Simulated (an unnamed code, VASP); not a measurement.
# Ca2Si: VASP beside the unnamed code, part 3 of 3

Wanted: the spread between two codes on one cell, functional and k mesh. The cell is taken from a series of runs on this material, whose earlier steps may have relaxed, scaled, displaced or heated it; both programs get it as it stands.

VASP 6.6.1 and the unnamed code.

So far: Starting point; the unnamed code: zone-centre phonons, LDA; VASP: zone-centre phonons, LDA.

## 3. VASP: zone-centre phonons, LDA (continued)

Level of this step: LDA; plane waves and PAW (Ca_sv, Si) (VASP).

Numbers of over 12 decimals in the logs are rounded to 6 here.

OUTCAR, selected parts (step 3):

```text
ion  position               nearest neighbor table
   1  0.750  0.750  0.750-   3 3.00   3 3.00   3 3.00   3 3.00
   2  0.250  0.250  0.250-   3 3.00   3 3.00   3 3.00   3 3.00
   3  0.000  0.000  0.000-   1 3.00   1 3.00   1 3.00   1 3.00   2 3.00   2 3.00   2 3.00   2 3.00

  LATTYP: Found a face centered cubic cell.
 ALAT       =     6.9317139800

 Subroutine GETGRP returns: Found 48 space group operations
 (whereof 48 operations were pure point group operations)

The static configuration has the point symmetry O_h .

 Found     29 irreducible k-points:

   k-points           NKPTS =     29   k-points in BZ     NKDIM =     29   number of bands    NBANDS=     18

   dimension x,y,z NGX =    36 NGY =   36 NGZ =   36
   dimension x,y,z NGXF=    72 NGYF=   72 NGZF=   72

   ENCUT  =  500.0 eV  36.75 Ry    6.06 a.u.   8.94  8.94  8.94*2*pi/ulx,y,z

   NELECT =      24.0000    total number of electrons

 k-points in reciprocal lattice and weights: Automatic mesh
   0.00000000  0.00000000  0.00000000       0.002
   0.12500000  0.00000000  0.00000000       0.016
   0.25000000  0.00000000  0.00000000       0.016
   0.37500000  0.00000000  0.00000000       0.016
   0.50000000  0.00000000  0.00000000       0.008
   0.12500000  0.12500000  0.00000000       0.012
   0.25000000  0.12500000  0.00000000       0.047
   0.37500000  0.12500000  0.00000000       0.047
   0.50000000  0.12500000  0.00000000       0.047
[...]
-0.37500000  0.50000000  0.12500000       0.023
  -0.25000000  0.50000000  0.25000000       0.012

 average (electrostatic) potential at core
       1 -46.1602       2 -46.1602       3 -86.2805

  Total        0.7704237      0.7704237      0.7704237      0.0000000      0.0000000     -0.0000000
  in kB       14.8244408     14.8244408     14.8244408      0.0000000      0.0000000     -0.0000000
  external PRESSURE =      14.8244408 kB  Pullay stress =       0.0000000 kB

  energy-cutoff  :      500.00
  volume of cell :       83.26
      direct lattice vectors                 reciprocal lattice vectors
     0.000000000  3.465856990  3.465856990    -0.144264464  0.144264464  0.144264464
     3.465856990  0.000000000  3.465856990     0.144264464 -0.144264464  0.144264464
     3.465856990  3.465856990  0.000000000     0.144264464  0.144264464 -0.144264464

 POSITION                                       TOTAL-FORCE (eV/Angst)
 -----------------------------------------------------------------------------------
      5.19879      5.19879      5.19879        -0.000000     -0.000000     -0.000000
      1.73293      1.73293      1.73293         0.000000      0.000000      0.000000
      0.00000      0.00000      0.00000        -0.000000      0.000000      0.000000
 -----------------------------------------------------------------------------------
    total drift:                                0.000000      0.000000      0.000000

 MACROSCOPIC STATIC DIELECTRIC TENSOR (including local field effects in DFT)
 ------------------------------------------------------
          17.007329    -0.000000    -0.000000
          -0.000000    17.007329    -0.000000
           0.000000    -0.000000    17.007329
 ------------------------------------------------------

 PIEZOELECTRIC TENSOR (including local field effects)  for field in x, y, z        (C/m^2)
          XX          YY          ZZ          XY          YZ          ZX
  --------------------------------------------------------------------------------
  x     0.00000     0.00000     0.00000     0.00000     0.00000     0.00000
  y     0.00000     0.00000     0.00000     0.00000     0.00000     0.00000
  z     0.00000     0.00000     0.00000     0.00000     0.00000     0.00000

 BORN EFFECTIVE CHARGES (including local field effects) (in |e|, cummulative output)
 ---------------------------------------------------------------------------------
 ion    1
    1     2.03533     0.00000     0.00000
    2     0.00000     2.03533     0.00000
    3    -0.00000     0.00000     2.03533
 ion    2
    1     2.03533     0.00000     0.00000
    2    -0.00000     2.03533     0.00000
    3    -0.00000     0.00000     2.03533
 ion    3
    1    -4.07067     0.00000     0.00000
    2    -0.00000    -4.07067     0.00000
    3     0.00000     0.00000    -4.07067

 Eigenvectors and eigenvalues of the dynamical matrix
 ----------------------------------------------------

   1 f  =    7.227566 THz    45.412135 2PiTHz  241.085646 cm-1    29.890797 meV
             X         Y         Z           dx          dy          dz
      5.198785  5.198785  5.198785     0.000000    0.000000   -0.360745
      1.732928  1.732928  1.732928     0.000000    0.000000   -0.360745
      0.000000  0.000000  0.000000     0.000000    0.000000    0.860074

   2 f  =    7.227566 THz    45.412135 2PiTHz  241.085646 cm-1    29.890797 meV
             X         Y         Z           dx          dy          dz
      5.198785  5.198785  5.198785     0.244817   -0.264955   -0.000000
      1.732928  1.732928  1.732928     0.244817   -0.264955    0.000000
      0.000000  0.000000  0.000000    -0.583685    0.631695    0.000000

   3 f  =    7.227566 THz    45.412135 2PiTHz  241.085646 cm-1    29.890797 meV
             X         Y         Z           dx          dy          dz
      5.198785  5.198785  5.198785    -0.264955   -0.244817    0.000000
      1.732928  1.732928  1.732928    -0.264955   -0.244817   -0.000000
      0.000000  0.000000  0.000000     0.631695    0.583685    0.000000

   4 f  =    6.089942 THz    38.264235 2PiTHz  203.138604 cm-1    25.185966 meV
             X         Y         Z           dx          dy          dz
      5.198785  5.198785  5.198785    -0.073734   -0.676557   -0.191921
      1.732928  1.732928  1.732928     0.073734    0.676557    0.191921
      0.000000  0.000000  0.000000     0.000000    0.000000    0.000000

   5 f  =    6.089942 THz    38.264235 2PiTHz  203.138604 cm-1    25.185966 meV
             X         Y         Z           dx          dy          dz
      5.198785  5.198785  5.198785    -0.000000    0.192973   -0.680266
      1.732928  1.732928  1.732928    -0.000000   -0.192973    0.680266
      0.000000  0.000000  0.000000     0.000000    0.000000    0.000000

   6 f  =    6.089942 THz    38.264235 2PiTHz  203.138604 cm-1    25.185966 meV
             X         Y         Z           dx          dy          dz
      5.198785  5.198785  5.198785     0.703252   -0.070935   -0.020122
      1.732928  1.732928  1.732928    -0.703252    0.070935    0.020122
      0.000000  0.000000  0.000000     0.000000    0.000000    0.000000

   7 f/i=    0.006641 THz     0.041726 2PiTHz    0.221518 cm-1     0.027465 meV
             X         Y         Z           dx          dy          dz
      5.198785  5.198785  5.198785    -0.593651   -0.132067    0.000000
      1.732928  1.732928  1.732928    -0.593651   -0.132067   -0.000000
      0.000000  0.000000  0.000000    -0.497995   -0.110787    0.000000

   8 f/i=    0.006641 THz     0.041726 2PiTHz    0.221518 cm-1     0.027465 meV
             X         Y         Z           dx          dy          dz
      5.198785  5.198785  5.198785     0.132067   -0.593651   -0.000000
      1.732928  1.732928  1.732928     0.132067   -0.593651    0.000000
      0.000000  0.000000  0.000000     0.110787   -0.497995    0.000000

   9 f/i=    0.006641 THz     0.041726 2PiTHz    0.221518 cm-1     0.027465 meV
             X         Y         Z           dx          dy          dz
      5.198785  5.198785  5.198785     0.000000    0.000000    0.608164
      1.732928  1.732928  1.732928     0.000000    0.000000    0.608164
      0.000000  0.000000  0.000000     0.000000    0.000000    0.510170

 MACROSCOPIC STATIC DIELECTRIC TENSOR IONIC CONTRIBUTION
 ------------------------------------------------------
           8.098405     0.000000    -0.000000
           0.000000     8.098405     0.000000
          -0.000000     0.000000     8.098405
 ------------------------------------------------------

 ELASTIC MODULI CONTR FROM IONIC RELAXATION (kBar)
 Direction    XX          YY          ZZ          XY          YZ          ZX
 --------------------------------------------------------------------------------
 XX          -0.0000     -0.0000     -0.0000      0.0000      0.0000     -0.0000
 YY          -0.0000     -0.0000     -0.0000      0.0000      0.0000     -0.0000
 ZZ          -0.0000     -0.0000     -0.0000      0.0000      0.0000     -0.0000
 XY           0.0000      0.0000      0.0000    -48.8220      0.0000     -0.0000
 YZ           0.0000      0.0000      0.0000      0.0000    -48.8220      0.0000
 ZX          -0.0000     -0.0000     -0.0000     -0.0000      0.0000    -48.8220
 --------------------------------------------------------------------------------

 PIEZOELECTRIC TENSOR IONIC CONTR  for field in x, y, z        (C/m^2)
          XX          YY          ZZ          XY          YZ          ZX
  --------------------------------------------------------------------------------
  x     0.00000     0.00000     0.00000    -0.00000    -0.00000     0.00000
  y    -0.00000    -0.00000    -0.00000     0.00000    -0.00000    -0.00000
  z    -0.00000    -0.00000    -0.00000     0.00000     0.00000    -0.00000
```

With a direct gap this small, the dielectric response converges slowly with the mesh, so tensor and charges are uncertain; a mesh that holds the point of the least gap tends to give too large a tensor.

## 4. Differences

Known differences besides the potentials themselves: the two LDA forms differ slightly; fixed occupations in the unnamed code, narrow Gaussian smearing in VASP; VASP's run holds the zone centre alone; VASP's response is taken on the typed mesh, the unnamed code refines its own for the field response alone; the cutoff is 420 eV in the unnamed code and 500 eV in VASP; VASP's log shows a relativistic correction to its local exchange, the unnamed code's none. Total energies have different zeros and are not compared.

The two programs side by side:

```tsv
quantity	unnamed code	VASP	difference
ε∞ xx	14.50	17.01	-14.72 %
ε∞ yy	14.50	17.01	-14.72 %
ε∞ zz	14.50	17.01	-14.72 %
Born charge of Ca1 (mean of the diagonal) (e)	1.96	2.04	-0.07
Born charge of Si3 (mean of the diagonal) (e)	-3.93	-4.07	+0.14
optical mode 1 to 3 (cm⁻¹)	201.8	203.1	-0.64 %
optical mode 4 to 6 (cm⁻¹)	239.6	241.1	-0.60 %
```

Modes are paired by rising frequency, not by their patterns, so a pair may set unlike modes beside each other; they are those without the splitting of longitudinal modes.

## 5. Outcome

| Quantity | Value |
| --- | --- |
| difference in ε∞ xx (zone-centre phonons, LDA) | -15 % |

**Reading.** The difference in ε∞ xx is -15 % (zone-centre phonons, LDA), beyond the 5 % picked in this series as the mark of a large difference. What causes the difference of the zone-centre phonons, LDA pair stays open here. How closely two codes agree says nothing of how well the functional describes the real material.

Wall times of the underlying runs (LDA, Ca2Si, 3 atoms, k-mesh 8×8×8), on shared hosts:

| program | run | cutoff | q-mesh | hardware | wall time |
| --- | --- | --- | --- | --- | --- |
| VASP | DFPT phonons and dielectric response | 500 eV | – | 2 MPI ranks of Intel Xeon Platinum 8488C (Sapphire Rapids) | not given |
| unnamed code | DFPT phonons | 420 eV | 2×2×2 | 4 threads of Arm Neoverse V2 | 43 s |

## A fault in the set-up: too coarse a k mesh for the dielectric tensor

The dielectric tensor of VASP's phonon run of Ca2Si at LDA comes from a 8×8×8 mesh. It converges far more slowly with the k mesh than the energy does, because the transitions with the least energy weigh most and often lie in a small part of the zone. VASP doesn't warn of that, so only denser meshes can show it.

The rerun has a denser mesh (without the modes, to save time). Changes to INCAR:

```diff
-IBRION = 8
-KPAR = 2
+KPAR = 1
```

KPOINTS:

```
Automatic mesh
0
Gamma
32 32 32
0 0 0
```

VASP rounds the bands to 32 for these ranks. Before and after:

| run | k mesh | ε∞ xx | Born charge xx of the first Ca (e) | Born charge xx of the first Si (e) |
| --- | --- | --- | --- | --- |
| first run | 8×8×8 | 17.007 | 2.035 | -4.071 |
| the same again | 8×8×8 | 17.007 | 2.035 | -4.071 |
| test | 12×12×12 | 15.181 | 1.979 | -3.958 |
| test | 16×16×16 | 14.737 | 1.969 | -3.938 |
| test | 24×24×24 | 14.587 | 1.967 | -3.933 |
| rerun | 32×32×32 | 14.568 | 1.966 | -3.932 |

The last two rows agree within 0.019 in ε∞ and 0.001 e, so these results are converged in this setting to about that. The first run was on 2 MPI ranks of Intel Xeon Platinum 8488C (Sapphire Rapids), shared host. The new runs used another build of VASP 6.6.1, on 32 MPI ranks of AMD EPYC (Zen 3) in a virtual machine, shared host.

ε∞ xx goes from 17.007 to 14.568 (-14.3 %), the Born charge xx of the first Ca goes from 2.035 to 1.966 e (-3.4 %) and the Born charge xx of the first Si goes from -4.071 to -3.932 e (-3.4 %). These values supersede the first ones. Other numbers and conclusions above still rest on the first settings, and may be off too.

Beside the unnamed code, whose run is unchanged and keeps its own mesh (differences are the unnamed code less VASP):

| quantity | unnamed code | VASP, first | VASP, rerun | difference, first | difference, rerun |
| --- | --- | --- | --- | --- | --- |
| ε∞ xx | 14.503 | 17.007 | 14.568 | -2.504 | -0.065 |
| mean Born charge of the first Ca (e) | 1.963 | 2.035 | 1.966 | -0.072 | -0.003 |
| mean Born charge of the first Si (e) | -3.926 | -4.071 | -3.932 | +0.145 | +0.007 |

The rerun lies closer to the unnamed code in every row, so VASP's set-up was at least part of the first difference there.

[Lines on the potential files, build, host, timing and source positions are cut from VASP's logs without a mark.]

[Logs are printed without paths, hosts, clocks, repeated set-up lines and the standing remarks that a program may print on its own settings, such as how far it seeks lower states.]

[Hosts, paths, dates, database ids (printed as entryN), source tags and the programs' standing remarks are cut or masked in the printed files.]
